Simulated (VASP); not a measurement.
# Sn2TeO (P6/mmm) in VASP: notebook

Runs on Sn2TeO. Level: PBE. Tasks: relaxation of cell and atoms, single point.

Everything below comes from runs of VASP 6.6.1. Logs are shortened: lines on timing, memory, paths and dates and some standing lists are left out, and cuts for length are marked.

## (1) The cell of the first run

It takes space group P6/mmm (No. 191, hexagonal). Conventional cell: a = 4.009 Å, b = 4.009 Å, c = 8.727 Å, α = 90.00°, β = 90.00°, γ = 120.00°. Sn (site symmetry 6mm) has 1 Te at 1.69 Å within 2.3 Å. Within 2.3 Å of Te (site symmetry 6/mmm) lie 2 Sn at 1.69 Å. Within 3.5 Å of O (site symmetry 6/mmm) lie 2 Sn at 2.67 Å.

The cell was generated, and may not be a known phase.

## (2) Relaxation of cell and atoms, PBE

Contents of INCAR:

```
SYSTEM = Sn2TeO
PREC = Accurate ; ENCUT = 600
EDIFF = 1E-7 ; ISMEAR = 0
SIGMA = 0.1 ; LREAL = .False.
LASPH = .True. ; NELM = 60
ALGO = Normal ; ISIF = 3
LWAVE = .False. ; LCHARG = .False.
GGA = PE ; IBRION = 2
NSW = 90 ; EDIFFG = -0.04
```

Contents of KPOINTS:

```
regular mesh
0
Gamma
  6 6 2
  0 0 0
```

Contents of POSCAR:

```
Sn2TeO
1.0
    4.0094698600      0.0000000000      0.0000000000
   -2.0047349300      3.4723027600      0.0000000000
    0.0000000000      0.0000000000      8.7272875100
Sn Te O
2 1 1
Direct
    0.0000000000      0.0000000000      0.6939212100
    0.0000000000      0.0000000000      0.3060787900
    0.0000000000      0.0000000000      0.5000000000
    0.0000000000      0.0000000000      0.0000000000
```

Potentials or basis: VASP PAW PBE potentials, release 64 (Sn_d, Te, O).

Started as:

```sh
> cat potpaw_PBE.64/Sn_d/POTCAR potpaw_PBE.64/Te/POTCAR potpaw_PBE.64/O/POTCAR > POTCAR
> mpirun -np 1 vasp_std > vasp.out
```

OUTCAR:

```text
SYSTEM = Sn2TeO
   PREC = Accurate
   ENCUT = 600
   EDIFF = 1E-7
   ISMEAR = 0
   LREAL = .False.
   LASPH = .True.
   NELM = 60
   ISIF = 3
   GGA = PE
   IBRION = 2
   NSW = 90
   EDIFFG = -0.04

 ion  position               nearest neighbor table
   1  0.000  0.000  0.694-   3 1.69   4 2.67   2 3.38
   2  0.000  0.000  0.306-   3 1.69   4 2.67   1 3.38
   3  0.000  0.000  0.500-   1 1.69   2 1.69
   4  0.000  0.000  0.000-   1 2.67   2 2.67

 -----------------------------------------------------------------------------
|                                                                             |
|           W    W    AA    RRRRR   N    N  II  N    N   GGGG   !!!           |
|           W    W   A  A   R    R  NN   N  II  NN   N  G    G  !!!           |
|           W    W  A    A  R    R  N N  N  II  N N  N  G       !!!           |
|           W WW W  AAAAAA  RRRRR   N  N N  II  N  N N  G  GGG   !            |
|           WW  WW  A    A  R   R   N   NN  II  N   NN  G    G                |
|           W    W  A    A  R    R  N    N  II  N    N   GGGG   !!!           |
|                                                                             |
|     The distance between some ions is very small. Please check the          |
|     nearest-neighbor list in the OUTCAR file.                               |
|     I HOPE YOU KNOW WHAT YOU ARE DOING!                                     |
|                                                                             |
 -----------------------------------------------------------------------------

  LATTYP: Found a hexagonal cell.
 ALAT       =     4.0094698600
 C/A-ratio  =     2.1766686906

  Lattice vectors:

 A1 = (   4.0094698600,   0.0000000000,   0.0000000000)
 A2 = (  -2.0047349300,   3.4723027600,   0.0000000000)
 A3 = (   0.0000000000,   0.0000000000,   8.7272875100)

Analysis of symmetry for initial positions (statically):
=====================================================================
 Subroutine PRICEL returns:
 Original cell was already a primitive cell.

 Routine SETGRP: Setting up the symmetry group for a
 hexagonal supercell.

 Subroutine GETGRP returns: Found 24 space group operations
 (whereof 24 operations were pure point group operations)
 out of a pool of 24 trial point group operations.

The static configuration has the point symmetry D_6h.

Analysis of symmetry for dynamics (positions and initial velocities):
=====================================================================
 Subroutine PRICEL returns:
 Original cell was already a primitive cell.

 Routine SETGRP: Setting up the symmetry group for a
 hexagonal supercell.

 Subroutine GETGRP returns: Found 24 space group operations
 (whereof 24 operations were pure point group operations)
 out of a pool of 24 trial point group operations.

The dynamic configuration has the point symmetry D_6h.

 Subroutine INISYM returns: Found 24 space group operations
 (whereof 24 operations are pure point group operations),
 and found     1 'primitive' translations

----------------------------------------------------------------------------------------

                                     Primitive cell

  volume of cell :     121.5021

  direct lattice vectors                    reciprocal lattice vectors
     4.009469860  0.000000000  0.000000000     0.249409532  0.143996660  0.000000000
    -2.004734930  3.472302760  0.000000000     0.000000000  0.287993320  0.000000000
     0.000000000  0.000000000  8.727287510     0.000000000  0.000000000  0.114583139

  length of vectors
     4.009469860  4.009469865  8.727287510     0.287993320  0.287993320  0.114583139

  position of ions in fractional coordinates (direct lattice)
     0.000000000  0.000000000  0.693921210
     0.000000000  0.000000000  0.306078790
     0.000000000  0.000000000  0.500000000
     0.000000000  0.000000000  0.000000000

  ion indices of the primitive-cell ions
   primitive index   ion index
                 1           1
                 2           2
                 3           3
                 4           4

----------------------------------------------------------------------------------------

 KPOINTS: regular mesh

Automatic generation of k-mesh.
 Grid dimensions read from file:
 generate k-points for:    6    6    2

 Generating k-lattice:

  Cartesian coordinates                     Fractional coordinates (reciprocal lattice)
     0.041568255  0.023999443  0.000000000     0.166666667  0.000000000  0.000000000
     0.000000000  0.047998887  0.000000000     0.000000000  0.166666667  0.000000000
     0.000000000  0.000000000  0.057291570     0.000000000  0.000000000  0.500000000

  Length of vectors
     0.047998887  0.047998887  0.057291570

  Shift w.r.t. Gamma in fractional coordinates (k-lattice)
     0.000000000  0.000000000  0.000000000

 Subroutine IBZKPT returns following result:
 ===========================================

 Found     14 irreducible k-points:

 Following reciprocal coordinates:
            Coordinates               Weight
  0.000000  0.000000  0.000000      1.000000
  0.166667  0.000000  0.000000      6.000000
  0.333333  0.000000  0.000000      6.000000
  0.500000 -0.000000  0.000000      3.000000
  0.166667  0.166667  0.000000      6.000000
  0.333333  0.166667  0.000000     12.000000
  0.333333  0.333333  0.000000      2.000000
  0.000000  0.000000  0.500000      1.000000
  0.166667  0.000000  0.500000      6.000000
  0.333333  0.000000  0.500000      6.000000
  0.500000 -0.000000  0.500000      3.000000
  0.166667  0.166667  0.500000      6.000000
  0.333333  0.166667  0.500000     12.000000
  0.333333  0.333333  0.500000      2.000000
   k-points           NKPTS =     14   k-points in BZ     NKDIM =     14   number of bands    NBANDS=     24
   number of dos      NEDOS =    301   number of ions     NIONS =      4
   total plane-waves  NPLWV =  71680
   dimension x,y,z NGX =    32 NGY =   32 NGZ =   70
   dimension x,y,z NGXF=    64 NGYF=   64 NGZF=  140
   ions per type =               2   1   1
   NGX,Y,Z   is equivalent  to a cutoff of  13.27, 13.27, 13.33 a.u.
   NGXF,Y,Z  is equivalent  to a cutoff of  26.54, 26.54, 26.67 a.u.
 SYSTEM =  Sn2TeO
   PREC   = accura    normal or accurate (medium, high low for compatibility)
   ISTART =      0    job   : 0-new  1-cont  2-samecut
   ICHARG =      2    charge: 1-file 2-atom 10-const
   ISPIN  =      1    spin polarized calculation?
   LNONCOLLINEAR =      F non collinear calculations
   LSORBIT =      F    spin-orbit coupling
   LASPH  =      T    aspherical Exc in radial PAW
   ENCUT  =  600.0 eV  44.10 Ry    6.64 a.u.   8.01  8.01 17.43*2*pi/ulx,y,z
   NELM   =     60;   NELMIN=  2; NELMDL= -5     # of ELM steps
   EDIFF  = 0.1E-06   stopping-criterion for ELM
   LREAL  =      F    real-space projection
   EDIFFG = -.4E-01   stopping-criterion for IOM
   NSW    =     90    number of steps for IOM
   IBRION =      2    ionic relax: 0-MD 1-quasi-New 2-CG
   NFREE  =      1    steps in history (QN), initial steepest desc. (CG)
   ISIF   =      3    stress and relaxation
   ISYM   =      2    0-nonsym 1-usesym 2-fastsym
   POTIM  = 0.5000    time-step for ionic-motion
   TEBEG  =    0.0;   TEEND  =   0.0 temperature during run
   PSTRESS=    0.0 pullay stress
   NELECT =      40.0000    total number of electrons
   NUPDOWN=      -1.0000    fix difference up-down
   EMIN   =  10.00;   EMAX   =-10.00  energy-range for DOS
   EFERMI =   0.00;   METHOD = LEGACY
   ISMEAR =     0;   SIGMA  =   0.10  broadening in eV -4-tet -1-fermi 0-gaus
   EFERMI_NEDOS =   21; number of points for ismear=-14 and -15
   IALGO  =     38    algorithm
   IMIX   =      4    mixing-type and parameters
     AMIX     =   0.40;   BMIX     =  1.00
     AMIX_MAG =   1.60;   BMIX_MAG =  1.00
  volume/ion in A,a.u.               =      30.38       204.98
  Fermi-wavevector in a.u.,A,eV,Ry     =   1.130404  2.136153 17.385694  1.277812
  Thomas-Fermi vector in A             =   2.267100
   LORBIT       =      0    0 simple, 1 ext, 2 COOP (PROOUT), +10 PAW based schemes
   GGA     = PE    functional components
   LHFCALC =     F    Hartree Fock is set to
   AEXX    =    0.0000 exact exchange contribution
   IVDW    =     0    specifies the selected vdW correction
   LEPSILON=     F    determine dielectric tensor
   LRPA    =     F    only Hartree local field effects (RPA)
 conjugate gradient relaxation of ions
 non-spin polarized calculation
 Gauss-broadening in eV      SIGMA  =   0.10
  energy-cutoff  :      600.00
  volume of cell :      121.50
 maximum number of plane-waves:      4080
   NGX = 17   NGY = 17   NGZ = 35

--------------------------------------- Ionic step        1  -------------------------------------------

 number of electron      40.0000005 magnetization

 Free energy of the ion-electron system (eV)
  ---------------------------------------------------
  ext. energy  EPLUGINS =         0.00000000
  ---------------------------------------------------
  free energy    TOTEN  =        27.60309920 eV

  energy without entropy =       27.63279458  energy(sigma->0) =       27.61794689

------------------------ aborting loop because EDIFF is reached ----------------------------------------

  FORCE on cell =-STRESS in cart. coord.  units (eV):
  Direction    XX          YY          ZZ          XY          YZ          ZX
  --------------------------------------------------------------------------------------
  -------------------------------------------------------------------------------------
  Total       -0.9937182     -0.9937182    234.6803970      0.0000000     -0.0000000      0.0000000
  in kB      -13.1035810    -13.1035810   3094.5932540      0.0000000     -0.0000000      0.0000000
  external PRESSURE =    1022.7953640 kB  Pullay stress =       0.0000000 kB
[... 1638 lines left out ...]
     23       6.6776      1.89235
     24       6.8952      0.14197

[... ionic steps 4 to 41 ...]

--------------------------------------- Ionic step       42  -------------------------------------------

 number of electron      40.0000024 magnetization

------------------------ aborting loop because EDIFF is reached ----------------------------------------

  FORCE on cell =-STRESS in cart. coord.  units (eV):
  Direction    XX          YY          ZZ          XY          YZ          ZX
  --------------------------------------------------------------------------------------
  -------------------------------------------------------------------------------------
  Total       -0.2352978     -0.2352978     -0.6484218      0.0000000     -0.0000000     -0.0000000
  in kB       -3.6940505     -3.6940505    -10.1798770      0.0000000     -0.0000000     -0.0000000
  external PRESSURE =      -5.8559927 kB  Pullay stress =       0.0000000 kB
[... 61 lines left out ...]
  energy  without entropy=      -17.0648765117  energy(sigma->0) =      -17.07186911

--------------------------------------- Ionic step       44  -------------------------------------------

 number of electron      40.0000011 magnetization

 Free energy of the ion-electron system (eV)
  ---------------------------------------------------
  ext. energy  EPLUGINS =         0.00000000
  ---------------------------------------------------
  free energy    TOTEN  =       -17.07905125 eV

  energy without entropy =      -17.06497296  energy(sigma->0) =      -17.07201211

 E-fermi :   6.0374     XC(G=0):  -9.6373

 val. band max:        6.0073904840   @ k =   0.3333   0.3333   0.5000
 cond. band min:       6.0685506080   @ k =   0.1667   0.1667   0.5000
 fundamental gap:      0.0611601240
 Fermi energy:         6.0374044951

 k-point     1 :       0.0000    0.0000    0.0000
  band No.  band energies     occupation
      1     -15.6529      2.00000
      2     -15.3373      2.00000
      3     -15.3000      2.00000
      4     -15.3000      2.00000
      5     -15.2996      2.00000
      6     -15.2996      2.00000
[... 398 lines left out ...]
  FREE ENERGIE OF THE ION-ELECTRON SYSTEM (eV)
  ---------------------------------------------------
  free  energy   TOTEN  =       -17.0790512501 eV

  energy  without entropy=      -17.0649729645  energy(sigma->0) =      -17.07201211

 reached required accuracy - stopping structural energy minimisation
```

It took 35 min on 1 thread of Intel Xeon Platinum 8488C (Sapphire Rapids), shared host; peak memory 0.38 GiB.

Results:

| Item | Value |
| --- | --- |
| Free energy | -17.0791 eV |
| Relaxed volume | 25.36 Å³/atom |
| Relaxed cell | a = 3.298 Å, b = 3.298 Å, c = 10.771 Å, α = 90.00°, β = 90.00°, γ = 120.00° |
| Space group after relaxing (to 0.1 Å) | P6/mmm (No. 191) |
| Pressure after relaxing | 0.0 GPa |
| Largest force after relaxing | 0.018 eV/Å |

Forces on the atoms (eV/Å):
```
Sn   0.000  0.000  0.018
Sn   0.000  0.000 -0.018
Te   0.000  0.000  0.000
O    0.000  0.000  0.000
```

Final structure:
```xyz
4
Lattice="3.2978 0.0000 0.0000 -1.6489 2.8560 0.0000 0.0000 0.0000 10.7709" Properties=species:S:1:pos:R:3 pbc="T T T"
Sn    0.0000    0.0000    1.9846
Sn    0.0000    0.0000    8.7862
Te    0.0000    0.0000    5.3854
O     0.0000    0.0000    0.0000
```

Levels at points of the mesh, in eV from the Fermi level:
```tsv
k point	band 16	band 17	band 18	band 19	band 20	band 21	band 22	band 23
(0.00, 0.00, 0.00)	-2.20	-1.49	-1.49	0.64	2.98	2.98	4.56	7.44
(0.50, 0.00, 0.00)	-4.24	-3.26	-2.90	-1.89	-1.03	0.07	0.52	3.73
(0.00, 0.00, 0.50)	-3.72	-1.49	-1.49	2.34	2.90	2.97	2.97	8.13
(0.50, 0.00, 0.50)	-4.42	-2.74	-2.13	-1.89	-1.18	-0.98	0.52	3.96
```

Caveat: the volume moved by over 15 % at a fixed basis, so the end points are rough; the highest band isn't always empty, so the run may have too few bands; spin-orbit coupling is left out, which moves the levels of the heavy elements.

(Part 1 of 2 ends here.)

Follow-up:

There is a warning in the output of one of the VASP runs behind these results (Sn2TeO, PBE, 6×6×2 mesh):

```
Your highest band is occupied at some k-points! Unless you are
performing a calculation for an insulator or semiconductor, without
unoccupied bands, you have included TOO FEW BANDS!! Please increase
the parameter NBANDS in file INCAR to ensure that the highest band
is unoccupied at all k-points. It is always recommended to include
a few unoccupied bands to accelerate the convergence of
molecular-dynamics runs (even for insulators or semiconductors),
since the presence of unoccupied bands improves wavefunction
prediction and helps to suppress 'band-crossings'.
```

With 24 bands the highest one wasn't always empty. A run without an empty band can't tell whether further states should be occupied, and if they should, its results are off.

The run was repeated with this line in the INCAR, all else as before:

```
NBANDS = 34
```

The warning no longer appears.

|  | first run | second run |
| --- | --- | --- |
| energy per atom, σ → 0 (eV) | -4.2680 | -4.2680 |
| relaxed volume per atom (Å³) | 25.36 | 25.37 |
| relaxed length of the first cell vector (Å) | 3.298 | 3.298 |
| relaxed length of the third cell vector (Å) | 10.771 | 10.772 |

Here the values hardly move, which could only be known by checking.

Both runs used VASP 6.6.1, the later one in a build with local bug fixes. The second took 48 min on one core of an Intel Xeon Platinum 8259CL, on a shared host.
